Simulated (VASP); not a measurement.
# AlN (P6_3mc) in VASP: settings compared

Aim: see how the results for AlN move with the level of theory and the settings. Levels: PBE, r2SCAN, PBEsol, LDA. Tasks: relaxation of cell and atoms.

All numbers are computed with VASP 6.6.1; they aren't measurements. Logs are shortened: lines on timing, memory, paths and dates and some standing lists are left out, and cuts for length are marked.

### Step 1. The structure

Symmetry: P6_3mc, No. 186, hexagonal system. Conventional cell: a = 3.122 Å, b = 3.122 Å, c = 5.040 Å, α = 90.00°, β = 90.00°, γ = 120.00°. Al (site symmetry 3m) is surrounded by 4 N at 1.90 to 1.91 Å. N (site symmetry 3m) is surrounded by 4 Al at 1.90 to 1.91 Å.

The cell is a database's computed one.

### Step 2. Relaxation of cell and atoms, PBE

The input, INCAR:

```
PREC = Accurate
ENCUT = 600
EDIFF = 1E-7
ISMEAR = 0
SIGMA = 0.02
LREAL = False
LASPH = True
NELM = 80
ALGO = Normal
ISIF = 3
LWAVE = False
LCHARG = False
GGA = PE
IBRION = 2
NSW = 40
EDIFFG = -0.01
```

The input, KPOINTS:

```
Automatic mesh
0
Gamma
  9 9 5
```

The input, POSCAR:

```
AlN
1.0
    3.1215067000      0.0000000000      0.0000000000
   -1.5607533500      2.7033041000      0.0000000000
    0.0000000000      0.0000000000      5.0397437100
Al N
2 2
Direct
    0.6666666700      0.3333333300      0.5004769300
    0.3333333300      0.6666666700      0.0004769300
    0.6666666700      0.3333333300      0.8795230700
    0.3333333300      0.6666666700      0.3795230700
```

Potentials or basis: VASP PAW PBE potentials, release 64 (Al, N).

Run with:

```sh
$ cat potpaw_PBE.64/Al/POTCAR potpaw_PBE.64/N/POTCAR > POTCAR
$ mpirun -np 1 vasp_std > vasp.out
```

OUTCAR:

```text
PREC = Accurate
   ENCUT = 600
   EDIFF = 1E-7
   ISMEAR = 0
   LREAL = False
   LASPH = True
   NELM = 80
   ISIF = 3
   GGA = PE
   IBRION = 2
   NSW = 40
   EDIFFG = -0.01

 ion  position               nearest neighbor table
   1  0.667  0.333  0.500-   4 1.90   4 1.90   4 1.90   3 1.91   2 3.10   2 3.10   2 3.10   2 3.10
                             2 3.10   2 3.10
   2  0.333  0.667  0.000-   3 1.90   3 1.90   3 1.90   4 1.91   1 3.10   1 3.10   1 3.10   1 3.10
                             1 3.10   1 3.10
   3  0.667  0.333  0.880-   2 1.90   2 1.90   2 1.90   1 1.91
   4  0.333  0.667  0.380-   1 1.90   1 1.90   1 1.90   2 1.91

  LATTYP: Found a hexagonal cell.
 ALAT       =     3.1215067000
 C/A-ratio  =     1.6145227912

  Lattice vectors:

 A1 = (   3.1215067000,   0.0000000000,   0.0000000000)
 A2 = (  -1.5607533500,   2.7033041000,   0.0000000000)
 A3 = (   0.0000000000,   0.0000000000,   5.0397437100)

Analysis of symmetry for initial positions (statically):
=====================================================================
 Subroutine PRICEL returns:
 Original cell was already a primitive cell.

 Routine SETGRP: Setting up the symmetry group for a
 hexagonal supercell.

 Subroutine GETGRP returns: Found 12 space group operations
 (whereof  6 operations were pure point group operations)
 out of a pool of 24 trial point group operations.

The static configuration has the point symmetry C_3v.
 The point group associated with its full space group is C_6v.

Analysis of symmetry for dynamics (positions and initial velocities):
=====================================================================
 Subroutine PRICEL returns:
 Original cell was already a primitive cell.

 Routine SETGRP: Setting up the symmetry group for a
 hexagonal supercell.

 Subroutine GETGRP returns: Found 12 space group operations
 (whereof  6 operations were pure point group operations)
 out of a pool of 24 trial point group operations.

The dynamic configuration has the point symmetry C_3v.
 The point group associated with its full space group is C_6v.

 Subroutine INISYM returns: Found 12 space group operations
 (whereof  6 operations are pure point group operations),
 and found     1 'primitive' translations

----------------------------------------------------------------------------------------

                                     Primitive cell

  volume of cell :      42.5273

  direct lattice vectors                    reciprocal lattice vectors
     3.121506700  0.000000000  0.000000000     0.320358114  0.184958844  0.000000000
    -1.560753350  2.703304100  0.000000000     0.000000000  0.369917687  0.000000000
     0.000000000  0.000000000  5.039743710     0.000000000  0.000000000  0.198422788

  length of vectors
     3.121506700  3.121506700  5.039743710     0.369917687  0.369917687  0.198422788

  position of ions in fractional coordinates (direct lattice)
     0.666666670  0.333333330  0.500476930
     0.333333330  0.666666670  0.000476930
     0.666666670  0.333333330  0.879523070
     0.333333330  0.666666670  0.379523070

  ion indices of the primitive-cell ions
   primitive index   ion index
                 1           1
                 2           2
                 3           3
                 4           4

----------------------------------------------------------------------------------------

 KPOINTS: Automatic mesh

Automatic generation of k-mesh.
 Grid dimensions read from file:
 generate k-points for:    9    9    5

 Generating k-lattice:

  Cartesian coordinates                     Fractional coordinates (reciprocal lattice)
     0.035595346  0.020550983  0.000000000     0.111111111  0.000000000  0.000000000
     0.000000000  0.041101965  0.000000000     0.000000000  0.111111111  0.000000000
     0.000000000  0.000000000  0.039684558     0.000000000  0.000000000  0.200000000

  Length of vectors
     0.041101965  0.041101965  0.039684558

  Shift w.r.t. Gamma in fractional coordinates (k-lattice)
     0.000000000  0.000000000  0.000000000

 Subroutine IBZKPT returns following result:
 ===========================================

 Found     36 irreducible k-points:

 Following reciprocal coordinates:
            Coordinates               Weight
  0.000000  0.000000  0.000000      1.000000
  0.111111 -0.000000  0.000000      6.000000
  0.222222  0.000000  0.000000      6.000000
  0.333333  0.000000  0.000000      6.000000
  0.444444  0.000000  0.000000      6.000000
  0.111111  0.111111  0.000000      6.000000
[... 16 lines left out ...]
  0.333333  0.222222  0.200000     24.000000
  0.333333  0.333333  0.200000      4.000000
 [... further k-points ...]
   k-points           NKPTS =     36   k-points in BZ     NKDIM =     36   number of bands    NBANDS=     12
   number of dos      NEDOS =    301   number of ions     NIONS =      4
   total plane-waves  NPLWV =  31360
   dimension x,y,z NGX =    28 NGY =   28 NGZ =   40
   dimension x,y,z NGXF=    56 NGYF=   56 NGZF=   80
   ions per type =               2   2
   NGX,Y,Z   is equivalent  to a cutoff of  14.91, 14.91, 13.19 a.u.
   NGXF,Y,Z  is equivalent  to a cutoff of  29.82, 29.82, 26.39 a.u.
 SYSTEM =  unknown system
   PREC   = accura    normal or accurate (medium, high low for compatibility)
   ISTART =      0    job   : 0-new  1-cont  2-samecut
   ICHARG =      2    charge: 1-file 2-atom 10-const
   ISPIN  =      1    spin polarized calculation?
   LNONCOLLINEAR =      F non collinear calculations
   LSORBIT =      F    spin-orbit coupling
   LASPH  =      T    aspherical Exc in radial PAW
   ENCUT  =  600.0 eV  44.10 Ry    6.64 a.u.   6.23  6.23 10.07*2*pi/ulx,y,z
   NELM   =     80;   NELMIN=  2; NELMDL= -5     # of ELM steps
   EDIFF  = 0.1E-06   stopping-criterion for ELM
   LREAL  =      F    real-space projection
   EDIFFG = -.1E-01   stopping-criterion for IOM
   NSW    =     40    number of steps for IOM
   IBRION =      2    ionic relax: 0-MD 1-quasi-New 2-CG
   NFREE  =      1    steps in history (QN), initial steepest desc. (CG)
   ISIF   =      3    stress and relaxation
   ISYM   =      2    0-nonsym 1-usesym 2-fastsym
   POTIM  = 0.5000    time-step for ionic-motion
   TEBEG  =    0.0;   TEEND  =   0.0 temperature during run
   PSTRESS=    0.0 pullay stress
   NELECT =      16.0000    total number of electrons
   NUPDOWN=      -1.0000    fix difference up-down
   EMIN   =  10.00;   EMAX   =-10.00  energy-range for DOS
   EFERMI =   0.00;   METHOD = LEGACY
   ISMEAR =     0;   SIGMA  =   0.02  broadening in eV -4-tet -1-fermi 0-gaus
   EFERMI_NEDOS =   21; number of points for ismear=-14 and -15
   IALGO  =     38    algorithm
   IMIX   =      4    mixing-type and parameters
     AMIX     =   0.40;   BMIX     =  1.00
     AMIX_MAG =   1.60;   BMIX_MAG =  1.00
  volume/ion in A,a.u.               =      10.63        71.75
  Fermi-wavevector in a.u.,A,eV,Ry     =   1.181841  2.233355 19.003903  1.396747
  Thomas-Fermi vector in A             =   2.318106
   LORBIT       =      0    0 simple, 1 ext, 2 COOP (PROOUT), +10 PAW based schemes
   GGA     = PE    functional components
   LHFCALC =     F    Hartree Fock is set to
   AEXX    =    0.0000 exact exchange contribution
   IVDW    =     0    specifies the selected vdW correction
   LEPSILON=     F    determine dielectric tensor
   LRPA    =     F    only Hartree local field effects (RPA)
 conjugate gradient relaxation of ions
 non-spin polarized calculation
 Gauss-broadening in eV      SIGMA  =   0.02
  energy-cutoff  :      600.00
  volume of cell :       42.53
 maximum number of plane-waves:      1432
 NGX is ok and might be reduce to    28
   NGX = 13   NGY = 13   NGZ = 21

--------------------------------------- Ionic step        1  -------------------------------------------

 number of electron      16.0000000 magnetization

 Free energy of the ion-electron system (eV)
  ---------------------------------------------------
  ext. energy  EPLUGINS =         0.00000000
  ---------------------------------------------------
  free energy    TOTEN  =       -29.78188803 eV

  energy without entropy =      -29.78188803  energy(sigma->0) =      -29.78188803

------------------------ aborting loop because EDIFF is reached ----------------------------------------

  FORCE on cell =-STRESS in cart. coord.  units (eV):
  Direction    XX          YY          ZZ          XY          YZ          ZX
  --------------------------------------------------------------------------------------
  -------------------------------------------------------------------------------------
  Total        0.0912151      0.0912151     -0.2261071      0.0000000      0.0000000     -0.0000000
  in kB        3.4364474      3.4364474     -8.5183835      0.0000000      0.0000000     -0.0000000
  external PRESSURE =      -0.5484962 kB  Pullay stress =       0.0000000 kB
[... 61 lines left out ...]
  energy  without entropy=      -29.7832587869  energy(sigma->0) =      -29.78325879

--------------------------------------- Ionic step        3  -------------------------------------------

 number of electron      15.9999999 magnetization

 Free energy of the ion-electron system (eV)
  ---------------------------------------------------
  ext. energy  EPLUGINS =         0.00000000
  ---------------------------------------------------
  free energy    TOTEN  =       -29.78356007 eV

  energy without entropy =      -29.78356007  energy(sigma->0) =      -29.78356007

 E-fermi :   6.0868     XC(G=0): -10.8366

 val. band max:        5.9854064600   @ k =   0.0000   0.0000   0.0000
 cond. band min:      10.0473066310   @ k =   0.0000   0.0000   0.0000
 fundamental gap:      4.0619001710
 Fermi energy:         6.0868254074

 k-point     1 :       0.0000    0.0000    0.0000
  band No.  band energies     occupation
      1      -9.0961      2.00000
      2      -7.0083      2.00000
      3       0.0690      2.00000
      4       5.1396      2.00000
      5       5.1396      2.00000
      6       5.7819      2.00000
      7       5.7819      2.00000
      8       5.9854      2.00000
      9      10.0473      0.00000
     10      12.5159      0.00000
     11      16.4582      0.00000
     12      17.0307      0.00000
[... 331 lines left out ...]
 k-point    24 :       0.3333    0.3333    0.2000
  band No.  band energies     occupation
      1      -6.6427      2.00000
      2      -6.6427      2.00000
      3       1.4109      2.00000
      4       1.7417      2.00000
      5       1.7417      2.00000
      6       3.2437      2.00000
      7       4.2877      2.00000
      8       4.2877      2.00000
      9      11.5809      0.00000
     10      14.1879      0.00000
     11      14.8104      0.00000
     12      14.8104      0.00000

 [... further k-points ...]

------------------------ aborting loop because EDIFF is reached ----------------------------------------

  FORCE on cell =-STRESS in cart. coord.  units (eV):
  Direction    XX          YY          ZZ          XY          YZ          ZX
  --------------------------------------------------------------------------------------
  -------------------------------------------------------------------------------------
  Total        0.0230325      0.0230325     -0.0204952      0.0000000      0.0000000      0.0000000
  in kB        0.8685480      0.8685480     -0.7728666      0.0000000      0.0000000      0.0000000
  external PRESSURE =       0.3214098 kB  Pullay stress =       0.0000000 kB
[... 19 lines left out ...]
  FREE ENERGIE OF THE ION-ELECTRON SYSTEM (eV)
  ---------------------------------------------------
  free  energy   TOTEN  =       -29.7835600679 eV

  energy  without entropy=      -29.7835600679  energy(sigma->0) =      -29.78356007

 reached required accuracy - stopping structural energy minimisation
```

It took 25 s on 1 thread of AMD EPYC 9R45 (Zen 5), shared host; peak memory 0.15 GiB.

Results:

- Free energy: -29.7836 eV
- Relaxed volume: 10.62 Å³/atom
- Relaxed cell: a = 3.128 Å, b = 3.128 Å, c = 5.016 Å, α = 90.00°, β = 90.00°, γ = 120.00°
- Space group after relaxing (to 0.05 Å): P6_3mc (No. 186)
- Energy gained by relaxing: 0.4 meV/atom
- Ionic steps: 3
- Pressure after relaxing: 0.0 GPa
- Largest force after relaxing: 0.008 eV/Å
- Band gap on the k mesh: 4.06 eV, direct

Forces on the atoms (eV/Å):
```
Al   0.000  0.000  0.008
Al   0.000  0.000  0.008
N    0.000  0.000 -0.008
N    0.000  0.000 -0.008
```

Stress tensor (GPa, compression positive):
```
 0.09  0.00  0.00
 0.00  0.09  0.00
 0.00  0.00 -0.08
```

Step by step:
| step | energy change (eV) | largest force (eV/Å) | pressure (GPa) | volume (Å³) |
| --- | --- | --- | --- | --- |
| 1 | 0.0000 | 0.0761 | -0.05 | 42.53 |
| 2 | -0.0014 | 0.0276 | -0.01 | 42.50 |
| 3 | -0.0017 | 0.0082 | 0.03 | 42.49 |

Final structure:
```
Al N
1.0
     3.12756    0.00000    0.00000
    -1.56378    2.70854    0.00000
     0.00000    0.00000    5.01553
Al N
2 2
Direct
  0.66667 0.33333 0.49919
  0.33333 0.66667 0.99919
  0.66667 0.33333 0.88081
  0.33333 0.66667 0.38081
```

Expect the measured gap to be larger: semilocal functionals such as PBE lack the derivative discontinuity.

(Part 1 of 2 ends here.)
